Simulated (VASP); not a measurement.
# Quasiparticle energies of NaCl in VASP, part 2 of 5

How does the gap of NaCl change from the starting functional to GW? The cell is of the rock-salt type, one of the forms listed for this formula, which need not be the common one. The start is a cell from a database of measured crystal structures.

VASP 6.6.1, plane waves and PAW; the level of theory is named at each step.

So far, gap on the k-mesh (eV): step 3 (empty bands, functional PBE) 5.15.

The database entry behind the starting cell differs from later determinations by our own check (an axis about 0.4 % short against later determinations), so it need not match the best structure at ambient conditions.

**4. evGW0**

This step: evGW0 on PBE; plane waves and PAW (Cl_GW, Na_sv_GW) (VASP 6.6.1).

The lowest NBANDSGW levels in G are updated for four passes while W stays fixed, so the result depends less on the starting levels.

File INCAR:

```
SYSTEM = NaCl
PREC = Accurate
ENCUT = 400
ISMEAR = 0
SIGMA = 0.01
LREAL = .FALSE.
GGA = PE
NBANDS = 288
ALGO = EVGW0
NELMGW = 4
ENCUTGW = 200
NOMEGA = 64
PRECFOCK = Fast
NBANDSGW = 16
LWAVE = .FALSE.
LCHARG = .FALSE.
```

File POSCAR:

```
NaCl
1.0
    0.0000000000      2.8100000000      2.8100000000
    2.8100000000      0.0000000000      2.8100000000
    2.8100000000      2.8100000000      0.0000000000
Cl Na
1 1
Direct
    0.5000000000      0.5000000000      0.5000000000
    0.0000000000      0.0000000000      0.0000000000
```

File KPOINTS:

```
Automatic mesh
0
Gamma
4 4 4
0 0 0
```

The projector-augmented-wave data sets are Cl_GW and Na_sv_GW (PBE family, release 64).

The run is started by

```sh
mpirun -np 8 vasp_std
```

The program printed:

```text
[banner, memory and clock lines left out]
running    8 mpi-ranks, on    1 nodes
 distrk:  each k-point on    8 cores,    1 groups
 distr:  one band on    1 cores,    8 groups

 POSCAR found type information on POSCAR ClNa
 POSCAR found :  2 types and       2 ions
 [... a notice as in an earlier step ...]

|                                                                             |
|           W    W    AA    RRRRR   N    N  II  N    N   GGGG   !!!           |
|           W    W   A  A   R    R  NN   N  II  NN   N  G    G  !!!           |
|           W    W  A    A  R    R  N N  N  II  N N  N  G       !!!           |
|           W WW W  AAAAAA  RRRRR   N  N N  II  N  N N  G  GGG   !            |
|           WW  WW  A    A  R   R   N   NN  II  N   NN  G    G                |
|           W    W  A    A  R    R  N    N  II  N    N   GGGG   !!!           |
|                                                                             |
|     The default for ENCUTGWSOFT is different in this version of VASP.       |
|     please manually set ENCUTGWSOFT =200 in the INCAR file.                 |
|                                                                             |

 LDA part: xc-table for (Slater+PW92), standard interpolation
 found WAVECAR, reading the header
 POSCAR, INCAR and KPOINTS ok, starting setup
 FFT: planning ... GRIDC
 FFT: planning ... GRID_SOFT
 FFT: planning ... GRID
 reading WAVECAR
 the WAVECAR file was read successfully
 initial charge from wavefunction
 available memory per node:     71.29 GB, setting MAXMEM to     73001

 The Fermi energy was updated, please check that it is located mid-gap
 values below the HOMO (VB) or above the LUMO (CB) will cause erroneous energies
 E-fermi :   1.7043

 calculate exact exchange contribution
 the WAVEDER file was read successfully
energies w=
    0.000    0.000    1.242    0.000    2.481    0.000    3.714    0.000
    4.940    0.000    6.156    0.000    7.361    0.000    8.552    0.000
    9.729    0.000   10.891    0.000   12.037    0.000   13.167    0.000
   14.283    0.000   15.384    0.000   16.471    0.000   17.545    0.000
   18.608    0.000   19.661    0.000   20.705    0.000   21.743    0.000
   22.776    0.000   23.806    0.000   24.835    0.000   25.865    0.000
   26.900    0.000   27.940    0.000   28.989    0.000   30.050    0.000
   31.125    0.000   32.217    0.000   33.331    0.000   34.469    0.000
   35.636    0.000   36.836    0.000   38.074    0.000   39.355    0.000
   40.685    0.000   42.071    0.000   43.521    0.000   45.042    0.000
   46.646    0.000   48.344    0.000   50.148    0.000   52.074    0.000
   54.139    0.000   56.366    0.000   58.779    0.000   61.409    0.000
   64.292    0.000   67.474    0.000   71.009    0.000   74.968    0.000
   79.436    0.000   84.528    0.000   90.389    0.000   97.215    0.000
  105.268    0.000  114.918    0.000  126.691    0.000  141.371    0.000
  160.175    0.000  185.101    0.000  219.675    0.000  270.757    0.000
 responsefunction array rank=     296
 LDA part: xc-table for (Slater+PW92), standard interpolation

 min. memory requirement per mpi rank    203.4 MB, per node   1627.3 MB

 allocating   8 responsefunctions rank=   296
 shmem allocating  64 responsefunctions rank=   296
 response function shared by NCSHMEM nodes    1
 Doing            8  frequencies on each core in blocks of           64
NQ=   1    0.0000    0.0000    0.0000,
|.........|.........|.........|.........|.........|.........|.........|.........
 performed        360000 updates of chi_q(r,r)
[... 9 lines left out ...]
NQ=   4    0.2500    0.2500    0.0000,
|.........|.........|.........|.........|.........|.........|.........|.........
 performed       2205000 updates of chi_q(r,r)
 total number of BLAS operations       1427.31 Gflops
NQ=   5    0.5000    0.2500    0.0000,
|.........|.........|.........|.........|.........|.........|.........|.........
 performed       3044000 updates of chi_q(r,r)
 total number of BLAS operations       1965.31 Gflops
NQ=   6   -0.2500    0.2500    0.0000,
|.........|.........|.........|.........|.........|.........|.........|.........
 performed       3791000 updates of chi_q(r,r)
 total number of BLAS operations       2444.25 Gflops
NQ=   7    0.5000    0.5000    0.0000,
|.........|.........|.........|.........|.........|.........|.........|.........
 performed       4280000 updates of chi_q(r,r)
 total number of BLAS operations       2764.55 Gflops
NQ=   8   -0.2500    0.5000    0.2500,
|.........|.........|.........|.........|.........|.........|.........|.........
 performed       4916000 updates of chi_q(r,r)
 total number of BLAS operations       3164.03 Gflops
 resolving degeneracies of screened two electron integrals

 calculate QP shifts <psi_nk| G(iteration)W_0 |psi_nk>: iteration 1
 allocating   8 responsefunctions rank=   296
 shmem allocating  64 responsefunctions rank=   296
 response function shared by NCSHMEM nodes    1
 Doing            8  frequencies on each core in blocks of           64
NQ=   1    0.0000    0.0000    0.0000,
|.........|.........|.........|.........|.........|.........|.........|.........
 performed        360000 updates of chi_q(r,r)
 total number of BLAS operations        230.94 Gflops
NQ=   2    0.2500    0.0000    0.0000,
|.........|.........|.........|.........|.........|.........|.........|.........
 performed       1052000 updates of chi_q(r,r)
 total number of BLAS operations        693.47 Gflops
NQ=   3    0.5000    0.0000    0.0000,
|.........|.........|.........|.........|.........|.........|.........|.........
 performed       1578000 updates of chi_q(r,r)
 total number of BLAS operations       1004.99 Gflops
NQ=   4    0.2500    0.2500    0.0000,
|.........|.........|.........|.........|.........|.........|.........|.........
 performed       2205000 updates of chi_q(r,r)
 total number of BLAS operations       1427.31 Gflops
NQ=   5    0.5000    0.2500    0.0000,
|.........|.........|.........|.........|.........|.........|.........|.........
 performed       3044000 updates of chi_q(r,r)
 total number of BLAS operations       1965.31 Gflops
NQ=   6   -0.2500    0.2500    0.0000,
|.........|.........|.........|.........|.........|.........|.........|.........
 performed       3791000 updates of chi_q(r,r)
 total number of BLAS operations       2444.25 Gflops
NQ=   7    0.5000    0.5000    0.0000,
|.........|.........|.........|.........|.........|.........|.........|.........
 performed       4280000 updates of chi_q(r,r)
 total number of BLAS operations       2764.55 Gflops
NQ=   8   -0.2500    0.5000    0.2500,
|.........|.........|.........|.........|.........|.........|.........|.........
 performed       4916000 updates of chi_q(r,r)
 total number of BLAS operations       3164.03 Gflops
 resolving degeneracies of screened two electron integrals

 calculate QP shifts <psi_nk| G(iteration)W_0 |psi_nk>: iteration 2
 allocating   8 responsefunctions rank=   296
 shmem allocating  64 responsefunctions rank=   296
 response function shared by NCSHMEM nodes    1
 Doing            8  frequencies on each core in blocks of           64
NQ=   1    0.0000    0.0000    0.0000,
|.........|.........|.........|.........|.........|.........|.........|.........
 performed        360000 updates of chi_q(r,r)
 total number of BLAS operations        230.94 Gflops
NQ=   2    0.2500    0.0000    0.0000,
|.........|.........|.........|.........|.........|.........|.........|.........
 performed       1052000 updates of chi_q(r,r)
 total number of BLAS operations        693.47 Gflops
NQ=   3    0.5000    0.0000    0.0000,
|.........|.........|.........|.........|.........|.........|.........|.........
 performed       1578000 updates of chi_q(r,r)
 total number of BLAS operations       1004.99 Gflops
NQ=   4    0.2500    0.2500    0.0000,
|.........|.........|.........|.........|.........|.........|.........|.........
 performed       2205000 updates of chi_q(r,r)
 total number of BLAS operations       1427.31 Gflops
NQ=   5    0.5000    0.2500    0.0000,
|.........|.........|.........|.........|.........|.........|.........|.........
 performed       3044000 updates of chi_q(r,r)
 total number of BLAS operations       1965.31 Gflops
NQ=   6   -0.2500    0.2500    0.0000,
|.........|.........|.........|.........|.........|.........|.........|.........
 performed       3791000 updates of chi_q(r,r)
 total number of BLAS operations       2444.25 Gflops
NQ=   7    0.5000    0.5000    0.0000,
|.........|.........|.........|.........|.........|.........|.........|.........
 performed       4280000 updates of chi_q(r,r)
 total number of BLAS operations       2764.55 Gflops
NQ=   8   -0.2500    0.5000    0.2500,
|.........|.........|.........|.........|.........|.........|.........|.........
 performed       4916000 updates of chi_q(r,r)
 total number of BLAS operations       3164.03 Gflops
 resolving degeneracies of screened two electron integrals

 calculate QP shifts <psi_nk| G(iteration)W_0 |psi_nk>: iteration 3
 allocating   8 responsefunctions rank=   296
 shmem allocating  64 responsefunctions rank=   296
 response function shared by NCSHMEM nodes    1
 Doing            8  frequencies on each core in blocks of           64
NQ=   1    0.0000    0.0000    0.0000,
|.........|.........|.........|.........|.........|.........|.........|.........
 performed        360000 updates of chi_q(r,r)
 total number of BLAS operations        230.94 Gflops
NQ=   2    0.2500    0.0000    0.0000,
|.........|.........|.........|.........|.........|.........|.........|.........
 performed       1052000 updates of chi_q(r,r)
 total number of BLAS operations        693.47 Gflops
NQ=   3    0.5000    0.0000    0.0000,
|.........|.........|.........|.........|.........|.........|.........|.........
 performed       1578000 updates of chi_q(r,r)
 total number of BLAS operations       1004.99 Gflops
NQ=   4    0.2500    0.2500    0.0000,
|.........|.........|.........|.........|.........|.........|.........|.........
 performed       2205000 updates of chi_q(r,r)
 total number of BLAS operations       1427.31 Gflops
NQ=   5    0.5000    0.2500    0.0000,
|.........|.........|.........|.........|.........|.........|.........|.........
 performed       3044000 updates of chi_q(r,r)
 total number of BLAS operations       1965.31 Gflops
NQ=   6   -0.2500    0.2500    0.0000,
|.........|.........|.........|.........|.........|.........|.........|.........
 performed       3791000 updates of chi_q(r,r)
 total number of BLAS operations       2444.25 Gflops
NQ=   7    0.5000    0.5000    0.0000,
|.........|.........|.........|.........|.........|.........|.........|.........
 performed       4280000 updates of chi_q(r,r)
 total number of BLAS operations       2764.55 Gflops
NQ=   8   -0.2500    0.5000    0.2500,
|.........|.........|.........|.........|.........|.........|.........|.........
 performed       4916000 updates of chi_q(r,r)
 total number of BLAS operations       3164.03 Gflops
 resolving degeneracies of screened two electron integrals

 calculate QP shifts <psi_nk| G(iteration)W_0 |psi_nk>: iteration 4
 entering main loop
```

The job ended after 88 s (8 MPI ranks of Intel Xeon 6975P-C (Granite Rapids), shared host; peak memory 2.3 GiB).

OUTCAR, selected parts (step 4):

```text
The static configuration has the point symmetry O_h .

 Found      8 irreducible k-points:

   k-points           NKPTS =      8   k-points in BZ     NKDIM =     64   number of bands    NBANDS=    288

   NELECT =      16.0000    total number of electrons

 E-fermi :   1.7043

 QP shifts <psi_nk| G(iteration)W_0 |psi_nk>: iteration 1
 for sc-GW calculations column KS-energies equals QP-energies in previous step
 and V_xc(KS)=  KS-energies - (<T + V_ion + V_H > + <T+V_H+V_ion>^1  + <V_x>^1)
 k-point   1 :       0.0000    0.0000    0.0000
  band No.  KS-energies  QP-energies   sigma(KS)   V_xc(KS)     V^pw_x(r,r')   Z            occupation Imag(sigma)
    ...
      5     -13.5558     -15.1962     -17.2710     -14.9635     -24.2361       0.7109       2.0000       1.5483
      6      -0.8730      -2.9873     -17.1987     -14.5355     -18.9062       0.7939       2.0000       0.1277
      7      -0.8730      -2.9873     -17.1987     -14.5355     -18.9062       0.7939       2.0000       0.1277
      8      -0.8730      -2.9873     -17.1987     -14.5355     -18.9062       0.7939       2.0000       0.1277
      9       4.2815       5.1244      -7.1734      -8.1639      -4.0622       0.8509       0.0000      -0.1156
     10      10.1751      11.3277      -6.9308      -8.3066      -3.5114       0.8378       0.0000      -0.1471
     11      10.1751      11.3277      -6.9308      -8.3066      -3.5114       0.8378       0.0000      -0.1471
     12      10.1751      11.3277      -6.9308      -8.3066      -3.5114       0.8378       0.0000      -0.1471
    ...

 k-point   2 :       0.2500    0.0000    0.0000
  band No.  KS-energies  QP-energies   sigma(KS)   V_xc(KS)     V^pw_x(r,r')   Z            occupation Imag(sigma)
    ...
      5     -13.3884     -15.0161     -17.4867     -15.1985     -24.4146       0.7113       2.0000       1.4926
      6      -1.9850      -4.2087     -15.8870     -13.0746     -17.7109       0.7907       2.0000       0.1490
      7      -1.0117      -3.1526     -17.0461     -14.3507     -18.7746       0.7943       2.0000       0.1302
      8      -1.0117      -3.1526     -17.0461     -14.3507     -18.7746       0.7943       2.0000       0.1302
      9       5.7544       6.6552      -7.6842      -8.7546      -4.5050       0.8415       0.0000      -0.1232
     10       9.1314      10.1491      -7.1716      -8.3937      -3.7718       0.8328       0.0000      -0.1512
     11      10.4585      11.7047      -7.3962      -8.8912      -3.9292       0.8336       0.0000      -0.1530
     12      10.4585      11.7047      -7.3962      -8.8912      -3.9292       0.8336       0.0000      -0.1530
    ...

 k-point   3 :       0.5000    0.0000    0.0000
  band No.  KS-energies  QP-energies   sigma(KS)   V_xc(KS)     V^pw_x(r,r')   Z            occupation Imag(sigma)
    ...
      5     -13.2109     -14.8158     -17.7244     -15.4583     -24.6132       0.7082       2.0000       1.4360
      6      -2.8255      -5.1624     -15.2663     -12.2897     -17.2712       0.7851       2.0000       0.1762
      7      -1.1421      -3.3043     -16.9154     -14.1878     -18.6667       0.7927       2.0000       0.1329
      8      -1.1421      -3.3043     -16.9154     -14.1878     -18.6667       0.7927       2.0000       0.1329
      9       6.4052       7.2467      -6.7323      -7.7272      -3.6486       0.8459       0.0000      -0.1227
     10       9.8502      11.0592      -8.9408     -10.4323      -5.1128       0.8106       0.0000      -0.1956
     11      10.0443      11.3379      -7.6585      -9.2044      -4.2601       0.8367       0.0000      -0.1468
     12      10.0443      11.3379      -7.6585      -9.2044      -4.2601       0.8367       0.0000      -0.1468
    ...

 QP shifts <psi_nk| G(iteration)W_0 |psi_nk>: iteration 2
 k-point   1 :       0.0000    0.0000    0.0000
  band No. old QP-enery  QP-energies   sigma(KS)   T+V_ion+V_H  V^pw_x(r,r')   Z            occupation Imag(sigma)
    ...
      5     -15.1962     -15.6917     -17.3047       1.4078     -24.2361       0.7071       2.0000       1.4193
      6      -2.9873      -3.3276     -17.0775      13.6625     -18.9062       0.7956       2.0000       0.1336
      7      -2.9873      -3.3276     -17.0775      13.6625     -18.9062       0.7956       2.0000       0.1336
      8      -2.9873      -3.3276     -17.0775      13.6625     -18.9062       0.7956       2.0000       0.1336
      9       5.1244       5.2152      -7.2146      12.4454      -4.0622       0.8537       0.0000      -0.1168
     10      11.3277      11.4558      -7.0011      18.4816      -3.5114       0.8384       0.0000      -0.1512
     11      11.3277      11.4558      -7.0011      18.4816      -3.5114       0.8384       0.0000      -0.1512
     12      11.3277      11.4558      -7.0011      18.4816      -3.5114       0.8384       0.0000      -0.1512
    ...

 QP shifts <psi_nk| G(iteration)W_0 |psi_nk>: iteration 3
 k-point   1 :       0.0000    0.0000    0.0000
  band No. old QP-enery  QP-energies   sigma(KS)   T+V_ion+V_H  V^pw_x(r,r')   Z            occupation Imag(sigma)
    ...
      5     -15.6917     -15.8172     -17.2765       1.4078     -24.2361       0.7088       2.0000       1.4498
      6      -3.3276      -3.3875     -17.0652      13.6625     -18.9062       0.7978       2.0000       0.1345
      7      -3.3276      -3.3875     -17.0652      13.6625     -18.9062       0.7978       2.0000       0.1345
      8      -3.3276      -3.3875     -17.0652      13.6625     -18.9062       0.7978       2.0000       0.1345
      9       5.2152       5.2241      -7.2198      12.4454      -4.0622       0.8533       0.0000      -0.1168
     10      11.4558      11.4695      -7.0095      18.4816      -3.5114       0.8387       0.0000      -0.1517
     11      11.4558      11.4695      -7.0095      18.4816      -3.5114       0.8387       0.0000      -0.1517
     12      11.4558      11.4695      -7.0095      18.4816      -3.5114       0.8387       0.0000      -0.1517
    ...

 QP shifts <psi_nk| G(iteration)W_0 |psi_nk>: iteration 4
 k-point   1 :       0.0000    0.0000    0.0000
  band No. old QP-enery  QP-energies   sigma(KS)   T+V_ion+V_H  V^pw_x(r,r')   Z            occupation Imag(sigma)
    ...
      5     -15.8172     -15.8459     -17.2654       1.4078     -24.2361       0.7100       2.0000       1.4640
      6      -3.3875      -3.3986     -17.0638      13.6625     -18.9062       0.7981       2.0000       0.1346
      7      -3.3875      -3.3986     -17.0638      13.6625     -18.9062       0.7981       2.0000       0.1346
      8      -3.3875      -3.3986     -17.0638      13.6625     -18.9062       0.7981       2.0000       0.1346
      9       5.2241       5.2244      -7.2209      12.4454      -4.0622       0.8533       0.0000      -0.1169
     10      11.4695      11.4708      -7.0106      18.4816      -3.5114       0.8388       0.0000      -0.1518
     11      11.4695      11.4708      -7.0106      18.4816      -3.5114       0.8388       0.0000      -0.1518
     12      11.4695      11.4708      -7.0106      18.4816      -3.5114       0.8388       0.0000      -0.1518
    ...

[... 7 parts as in an earlier step ...]

[... 26 further parts left out ...]
```

Numbers from this step:

* quasiparticle gap on the mesh: 8.623 eV
* smallest direct quasiparticle gap on the mesh: 8.623 eV
* gap of the starting orbitals on the mesh: 5.155 eV

QP gap by iteration, by row:

| iteration | gap (eV) | direct gap (eV) |
| --- | --- | --- |
| 1 | 8.112 | 8.112 |
| 2 | 8.543 | 8.543 |
| 3 | 8.612 | 8.612 |
| 4 | 8.623 | 8.623 |

GW takes the gap from 5.155 to 8.623 eV. The last pass still moved it by +11 meV. The value holds for 288 bands, ENCUTGW = 200 eV and this mesh, and isn't shown to be converged in them.

**A fault in the set-up: too few frequencies**

VASP gave no warning about it, but the frequency grid of the run of step 4 is coarse. The input set NOMEGA = 64 and nothing else about the grid, which reaches 271 eV with a spacing of 1.16 eV near 10 eV. Unless CSHIFT is set, fewer frequencies also mean a wider broadening of the response, and a wide broadening shifts the quasiparticle levels.

The rerun takes more frequencies, sets the end of the grid's dense part (OMEGAMAX), and fixes CSHIFT so that grid and broadening can be tested one at a time. After a fresh ground state and empty bands, the GW step runs with these changes:

```diff
-NOMEGA = 64
+NOMEGA = 384
+MAXMEM = 1400
+OMEGAMAX = 30
+CSHIFT = 0.2
```

MAXMEM only caps each rank's memory. Started by `mpirun -np 8 vasp_std`, it gives these band edges in OUTCAR:

```text
 k-point   1 :       0.0000    0.0000    0.0000
  band No. old QP-enery  QP-energies   sigma(KS)   T+V_ion+V_H  V^pw_x(r,r')   Z            occupation Imag(sigma)
    ...
      8      -3.3824      -3.3932     -17.0584      13.6625     -18.9062       0.7984       2.0000       0.0244
      9       5.1957       5.1957      -7.2497      12.4454      -4.0622       0.8573       0.0000      -0.0372
```

The series that tests it:

| run | NOMEGA | OMEGAMAX (eV) | CSHIFT (eV) | spacing near 10 eV (eV) | gap (eV) | wall time |
| --- | --- | --- | --- | --- | --- | --- |
| first run | 64 | default | default | 1.16 | 8.623 | 88 s |
| the same again | 64 | default | default | 1.16 | 8.623 | 5.5 min |
| test | 192 | 30 | 0.4 | 0.30 | 8.602 | 7.9 min |
| test | 192 | 30 | 0.2 | 0.30 | 8.589 | 8 min |
| rerun | 384 | 30 | 0.2 | 0.15 | 8.589 | 11 min |

Doubling the grid from 192 to 384 points moves the gap by under 1 meV. Halving the broadening from 0.4 to 0.2 eV moves it by 13 meV. That leaves about 0.02 eV of doubt from the frequency integration. The first run was on 8 MPI ranks of Intel Xeon 6975P-C (Granite Rapids), shared host. The new runs used another build of VASP 6.6.1, on 8 MPI ranks of AMD EPYC (Zen 4) in a virtual machine, shared host.

The quasiparticle gap on this mesh is 8.59 eV, not 8.62 eV: the first grid put it 0.03 eV too high. The GW correction to the starting gap is +3.43 eV in place of +3.47 eV. Anything else that rests on VASP's first quasiparticle levels still carries the first grid's error. Convergence in the bands, the response cutoff and the k mesh is a separate matter, which this test doesn't settle.

(Part 2 of 5 ends here.)

[Lines on the potential files, build, host, timing and source positions are cut from VASP's logs without a mark.]

[Logs are printed without paths, hosts, clocks, repeated set-up lines and the standing remarks that a program may print on its own settings, such as how far it seeks lower states.]

[Hosts, paths, dates, database ids (printed as entryN), source tags and the programs' standing remarks are cut or masked in the printed files.]

[Pressures printed for these runs are not shown converged in the cutoff: they can be off by several GPa and have the wrong sign.]

[In band tables of VASP the shares of atoms and orbitals are scaled to a sum of 1 inside the atoms' spheres.]
